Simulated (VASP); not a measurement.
# Al5C (F-43m) in VASP: a series of runs

Runs on Al5C. Level: PBE. Tasks: single point, relaxation of cell and atoms.

All numbers are computed with VASP 6.6.1; they aren't measurements. Logs are shortened: lines on timing, memory, paths and dates and some standing lists are left out, and cuts for length are marked.

## 1. The cell of the first run

It takes space group F-43m (No. 216, cubic). Conventional cell: a = 7.319 Å, b = 7.319 Å, c = 7.319 Å, α = 90.00°, β = 90.00°, γ = 90.00°. Al (site symmetry -43m) has 12 Al at 3.03 Å and 4 C at 3.17 Å as nearest neighbours. Al (site symmetry 3m) has 6 Al at 2.59 Å as nearest neighbours. Around C (site symmetry -43m) lie 16 Al at 3.03 to 3.17 Å.

The cell was built by a generator and needn't be a form met in nature.

## 2. Single point, PBE (species swapped into the HoCu5 type (F-43m, No. 216))

Input file INCAR:

```
PREC = Accurate
ENCUT = 520
EDIFF = 1E-6
ISMEAR = 0
SIGMA = 0.1
LREAL = F
LASPH = T
NELM = 100
ALGO = Normal
ISIF = 2
LWAVE = F
LCHARG = F
GGA = PE
NBANDS = 18
```

Input file KPOINTS:

```
regular mesh
0
Gamma
  10 10 10
```

Input file POSCAR:

```
Al5C
1.0
    0.0000000000      3.6595166962      3.6595166962
    3.6595166962      0.0000000000      3.6595166962
    3.6595166962      3.6595166962      0.0000000000
Al C
5 1
Direct
    0.7500000000      0.7500000000      0.7500000000
    0.3750914582      0.3750914582      0.8747256255
    0.3750914582      0.8747256255      0.3750914582
    0.8747256255      0.3750914582      0.3750914582
    0.3750914582      0.3750914582      0.3750914582
    0.0000000000      0.0000000000      0.0000000000
```

Potentials or basis: VASP PAW PBE potentials, release 64 (Al, C).

On the command line:

```console
$ cat potpaw_PBE.64/Al/POTCAR potpaw_PBE.64/C/POTCAR > POTCAR
$ mpirun -np 1 vasp_std > vasp.out
```

OUTCAR:

```text
PREC = Accurate
   ENCUT = 520
   EDIFF = 1E-6
   ISMEAR = 0
   LREAL = F
   LASPH = T
   NELM = 100
   ISIF = 2
   GGA = PE

 ion  position               nearest neighbor table
   1  0.750  0.750  0.750-   2 3.03   3 3.03   4 3.03   5 3.03   5 3.03   5 3.03   2 3.03   2 3.03
                             4 3.03   3 3.03   3 3.03   4 3.03
   2  0.375  0.375  0.875-   3 2.59   4 2.59   5 2.59   5 2.59   3 2.59   4 2.59   1 3.03   1 3.03
                             1 3.03
   3  0.375  0.875  0.375-   2 2.59   4 2.59   5 2.59   2 2.59   5 2.59   4 2.59   1 3.03   1 3.03
                             1 3.03
   4  0.875  0.375  0.375-   2 2.59   3 2.59   5 2.59   5 2.59   2 2.59   3 2.59   1 3.03   1 3.03
                             1 3.03
   5  0.375  0.375  0.375-   2 2.59   3 2.59   4 2.59   2 2.59   3 2.59   4 2.59   1 3.03   1 3.03
                             1 3.03
   6  0.000  0.000  0.000-

  LATTYP: Found a face centered cubic cell.
 ALAT       =     7.3190333924

  Lattice vectors:

 A1 = (   0.0000000000,   3.6595166962,   3.6595166962)
 A2 = (   3.6595166962,   0.0000000000,   3.6595166962)
 A3 = (   3.6595166962,   3.6595166962,   0.0000000000)

Analysis of symmetry for initial positions (statically):
=====================================================================
 Subroutine PRICEL returns:
 Original cell was already a primitive cell.

 Routine SETGRP: Setting up the symmetry group for a
 face centered cubic supercell.

 Subroutine GETGRP returns: Found 24 space group operations
 (whereof 24 operations were pure point group operations)
 out of a pool of 48 trial point group operations.

The static configuration has the point symmetry T_d .

Analysis of symmetry for dynamics (positions and initial velocities):
=====================================================================
 Subroutine PRICEL returns:
 Original cell was already a primitive cell.

 Routine SETGRP: Setting up the symmetry group for a
 face centered cubic supercell.

 Subroutine GETGRP returns: Found 24 space group operations
 (whereof 24 operations were pure point group operations)
 out of a pool of 48 trial point group operations.

The dynamic configuration has the point symmetry T_d .

 Subroutine INISYM returns: Found 24 space group operations
 (whereof 24 operations are pure point group operations),
 and found     1 'primitive' translations

----------------------------------------------------------------------------------------

                                     Primitive cell

  volume of cell :      98.0170

[... 103 lines left out ...]
   ISYM   =      2    0-nonsym 1-usesym 2-fastsym
   POTIM  = 0.5000    time-step for ionic-motion
   TEBEG  =    0.0;   TEEND  =   0.0 temperature during run
   PSTRESS=    0.0 pullay stress
   NELECT =      19.0000    total number of electrons
   NUPDOWN=      -1.0000    fix difference up-down
   EMIN   =  10.00;   EMAX   =-10.00  energy-range for DOS
   EFERMI =   0.00;   METHOD = LEGACY
   ISMEAR =     0;   SIGMA  =   0.10  broadening in eV -4-tet -1-fermi 0-gaus
   EFERMI_NEDOS =   21; number of points for ismear=-14 and -15
   IALGO  =     38    algorithm
   IMIX   =      4    mixing-type and parameters
     AMIX     =   0.40;   BMIX     =  1.00
     AMIX_MAG =   1.60;   BMIX_MAG =  1.00
  volume/ion in A,a.u.               =      16.34       110.24
  Fermi-wavevector in a.u.,A,eV,Ry     =   0.947456  1.790432 12.213576  0.897673
  Thomas-Fermi vector in A             =   2.075551
   LORBIT       =      0    0 simple, 1 ext, 2 COOP (PROOUT), +10 PAW based schemes
   GGA     = PE    functional components
   LHFCALC =     F    Hartree Fock is set to
   AEXX    =    0.0000 exact exchange contribution
   IVDW    =     0    specifies the selected vdW correction
   LEPSILON=     F    determine dielectric tensor
   LRPA    =     F    only Hartree local field effects (RPA)
 non-spin polarized calculation
 Gauss-broadening in eV      SIGMA  =   0.10
  energy-cutoff  :      520.00
  volume of cell :       98.02
 maximum number of plane-waves:      2685
   NGX = 19   NGY = 19   NGZ = 19

 number of electron      19.0000000 magnetization

 Free energy of the ion-electron system (eV)
  ---------------------------------------------------
  ext. energy  EPLUGINS =         0.00000000
  ---------------------------------------------------
  free energy    TOTEN  =       -21.57130990 eV

  energy without entropy =      -21.55215066  energy(sigma->0) =      -21.56173028

 E-fermi :   6.8087     XC(G=0): -10.0296

 val. band max:        6.7977243783   @ k =  -0.4000   0.3000   0.1000
 cond. band min:       6.8237440018   @ k =  -0.3000   0.3000   0.1000
 fundamental gap:      0.0260196234
 Fermi energy:         6.8087004507

 k-point     1 :       0.0000    0.0000    0.0000
  band No.  band energies     occupation
      1      -4.6269      2.00000
      2      -0.5684      2.00000
      3       2.3002      2.00000
      4       3.6947      2.00000
      5       3.6947      2.00000
      6       3.6947      2.00000
[... 481 lines left out ...]
      5       1.8209      2.00000
      6       2.4767      2.00000
[... 10 lines left out ...]
     17      10.9870      0.00000
     18      11.8489      0.00000

 [... further k-points ...]

------------------------ aborting loop because EDIFF is reached ----------------------------------------

  FORCE on cell =-STRESS in cart. coord.  units (eV):
  Direction    XX          YY          ZZ          XY          YZ          ZX
  --------------------------------------------------------------------------------------
  -------------------------------------------------------------------------------------
  Total        0.0046288      0.0046288      0.0046288      0.0000000      0.0000000     -0.0000000
  in kB        0.0756618      0.0756618      0.0756618      0.0000000      0.0000000     -0.0000000
  external PRESSURE =       0.0756618 kB  Pullay stress =       0.0000000 kB

 VOLUME and BASIS-vectors are now :
 -----------------------------------------------------------------------------
  energy-cutoff  :      520.00
  volume of cell :       98.02
      direct lattice vectors                 reciprocal lattice vectors
     0.000000000  3.659516696  3.659516696    -0.136630064  0.136630064  0.136630064
     3.659516696  0.000000000  3.659516696     0.136630064 -0.136630064  0.136630064
     3.659516696  3.659516696  0.000000000     0.136630064  0.136630064 -0.136630064

 POSITION                                       TOTAL-FORCE (eV/Angst)
 -----------------------------------------------------------------------------------
      5.48928      5.48928      5.48928        -0.000000     -0.000000      0.000000
      4.57373      4.57373      2.74531         0.000882      0.000882     -0.000882
      4.57373      2.74531      4.57373         0.000882     -0.000882      0.000882
      2.74531      4.57373      4.57373        -0.000882      0.000882      0.000882
      2.74531      2.74531      2.74531        -0.000882     -0.000882     -0.000882
      0.00000      0.00000      0.00000        -0.000000     -0.000000      0.000000
 -----------------------------------------------------------------------------------
    total drift:                                0.000000      0.000000      0.000000

  FREE ENERGIE OF THE ION-ELECTRON SYSTEM (eV)
  ---------------------------------------------------
  free  energy   TOTEN  =       -21.5713098976 eV

  energy  without entropy=      -21.5521506627  energy(sigma->0) =      -21.56173028
```

OSZICAR:

```text
N       E                     dE             d eps       ncg     rms          rms(c)
DAV:   1     0.184072424474E+02    0.18407E+02   -0.67111E+03  1692   0.838E+02
DAV:   2    -0.199318306135E+02   -0.38339E+02   -0.36641E+02  2178   0.110E+02
DAV:   3    -0.219090262519E+02   -0.19772E+01   -0.19104E+01  2194   0.207E+01
DAV:   4    -0.219399042133E+02   -0.30878E-01   -0.30731E-01  2000   0.288E+00
DAV:   5    -0.219402540998E+02   -0.34989E-03   -0.34984E-03  2162   0.359E-01    0.355E+00
DAV:   6    -0.216667287099E+02    0.27353E+00   -0.48834E-01  2028   0.281E+00    0.211E+00
DAV:   7    -0.216119734892E+02    0.54755E-01   -0.32732E-01  2274   0.224E+00    0.133E+00
DAV:   8    -0.215744694578E+02    0.37504E-01   -0.10336E-01  2170   0.139E+00    0.350E-01
DAV:   9    -0.215715924452E+02    0.28770E-02   -0.14227E-02  1792   0.613E-01    0.152E-01
DAV:  10    -0.215713295402E+02    0.26291E-03   -0.81785E-04  2146   0.139E-01    0.620E-02
DAV:  11    -0.215713077355E+02    0.21805E-04   -0.14402E-04  1854   0.615E-02    0.244E-02
DAV:  12    -0.215713099597E+02   -0.22243E-05   -0.77626E-06  2014   0.154E-02    0.805E-03
DAV:  13    -0.215713098976E+02    0.62137E-07   -0.11864E-06   980   0.542E-03
   1 F= -.21571310E+02 E0= -.21561730E+02  d E =-.191592E-01
```

Run time: 3.6 min. Hardware: 1 thread of AMD EPYC, shared host; peak memory 0.22 GiB.

Results:

```yaml
Free_energy: -21.5713 eV
Pressure: 0.0 GPa
Band_gap_on_the_k_mesh: none (metal or under the smearing width)
```

## 3. Relaxation of cell and atoms, PBE (species swapped into the HoCu5 type (F-43m, No. 216))

Input file INCAR:

```
ALGO = Normal
EDIFF = 1E-6
EDIFFG = -0.01
ENCUT = 600
GGA = PE
IBRION = 2
ISIF = 3
ISMEAR = 0
LASPH = True
LCHARG = False
LREAL = False
LWAVE = False
NELM = 100
NSW = 100
PREC = Accurate
SIGMA = 0.1
```

Input file KPOINTS:

```
k-points
0
Gamma
  10 10 10
```

Input file POSCAR:

```
Al5C
1.0
    0.0000000000      3.6368341936      3.6368341936
    3.6368341936      0.0000000000      3.6368341936
    3.6368341936      3.6368341936      0.0000000000
Al C
5 1
Direct
    0.7500000000      0.7500000000      0.7500000000
    0.3753674535      0.3753674535      0.8738976395
    0.3753674535      0.8738976395      0.3753674535
    0.8738976395      0.3753674535      0.3753674535
    0.3753674535      0.3753674535      0.3753674535
    0.0000000000      0.0000000000      0.0000000000
```

Potentials or basis: VASP PAW PBE potentials, release 64 (Al, C).

On the command line:

```console
$ cat potpaw_PBE.64/Al/POTCAR potpaw_PBE.64/C/POTCAR > POTCAR
$ mpirun -np 1 vasp_std > vasp.out
```

Run time: 8.8 min. Hardware: 1 thread of AMD EPYC, shared host; peak memory 0.26 GiB.

The run converged. Its results:

| Quantity | Value |
| --- | --- |
| Free energy | -21.5714 eV |
| Relaxed volume | 16.33 Å³/atom |
| Relaxed cell | a = 5.175 Å, b = 5.175 Å, c = 5.175 Å, α = 60.00°, β = 60.00°, γ = 60.00° |
| Space group after relaxing (to 0.05 Å) | F-43m (No. 216) |
| Energy gained by relaxing | 1.4 meV/atom |
| Ionic steps | 5 |
| Pressure after relaxing | 0.0 GPa |

Step by step:
```tsv
step	energy change (eV)	largest force (eV/Å)	pressure (GPa)	volume (Å³)
1	0.0000	0.1111	1.37	96.21
2	-0.0081	0.0541	-0.08	98.13
3	-0.0082	0.0371	0.07	97.92
4	-0.0083	0.0124	-0.02	98.04
5	-0.0083	0.0003	0.00	98.01
```

Final structure:
```yaml
crystal:
  lattice:
    - [0.00000, 3.65942, 3.65942]
    - [3.65942, 0.00000, 3.65942]
    - [3.65942, 3.65942, 0.00000]
  atoms:
    - { symbol: Al, position: [0.75000, 0.75000, 0.75000] }
    - { symbol: Al, position: [0.37509, 0.37509, 0.87473] }
    - { symbol: Al, position: [0.37509, 0.87473, 0.37509] }
    - { symbol: Al, position: [0.87473, 0.37509, 0.37509] }
    - { symbol: Al, position: [0.37509, 0.37509, 0.37509] }
    - { symbol: C, position: [0.00000, 0.00000, 0.00000] }
```

Levels at points of the mesh, in eV from the Fermi level:
```tsv
k point	band 5	band 6	band 7	band 8	band 9	band 10	band 11	band 12	band 13
(0.00, 0.00, 0.00)	-3.11	-3.11	-2.28	-2.28	-2.28	-1.84	-0.67	-0.67	-0.67
(0.50, 0.00, 0.00)	-3.44	-3.44	-3.30	-3.30	-0.46	0.52	0.90	0.90	2.09
(0.50, 0.50, 0.00)	-5.27	-5.27	-0.93	0.33	0.46	0.46	2.25	2.38	2.48
```

Caveat: the bands computed are all filled at some k points, so no gap is given.

(Part 1 of 2 ends here.)

The «fundamental gap» in VASP's log is the distance between the sampled levels on either side of the Fermi energy, which even a metal has on a finite mesh.

A second look at the settings:

There is a warning in the output of one of the VASP runs behind these results (Al5C, PBE, 10×10×10 mesh):

```
Your highest band is occupied at some k-points! Unless you are
performing a calculation for an insulator or semiconductor, without
unoccupied bands, you have included TOO FEW BANDS!! Please increase
the parameter NBANDS in file INCAR to ensure that the highest band
is unoccupied at all k-points. It is always recommended to include
a few unoccupied bands to accelerate the convergence of
molecular-dynamics runs (even for insulators or semiconductors),
since the presence of unoccupied bands improves wavefunction
prediction and helps to suppress 'band-crossings'.
```

With 13 bands the highest one wasn't always empty. A run without an empty band can't tell whether further states should be occupied, and if they should, its results are off.

The run was repeated with this line in the INCAR, and nothing else changed:

```
NBANDS = 19
```

The warning no longer appears.

|  | first run | second run |
| --- | --- | --- |
| energy per atom, σ → 0 (eV) | -3.5936 | -3.5936 |
| relaxed volume per atom (Å³) | 16.33 | 16.34 |
| relaxed length of the first cell vector (Å) | 5.175 | 5.175 |

Here the values hardly move, which could only be known by checking.

Both runs used VASP 6.6.1, the later one in a build with local bug fixes. The second took 203 s on one core of an Intel Xeon Platinum 8259CL, on a shared host.
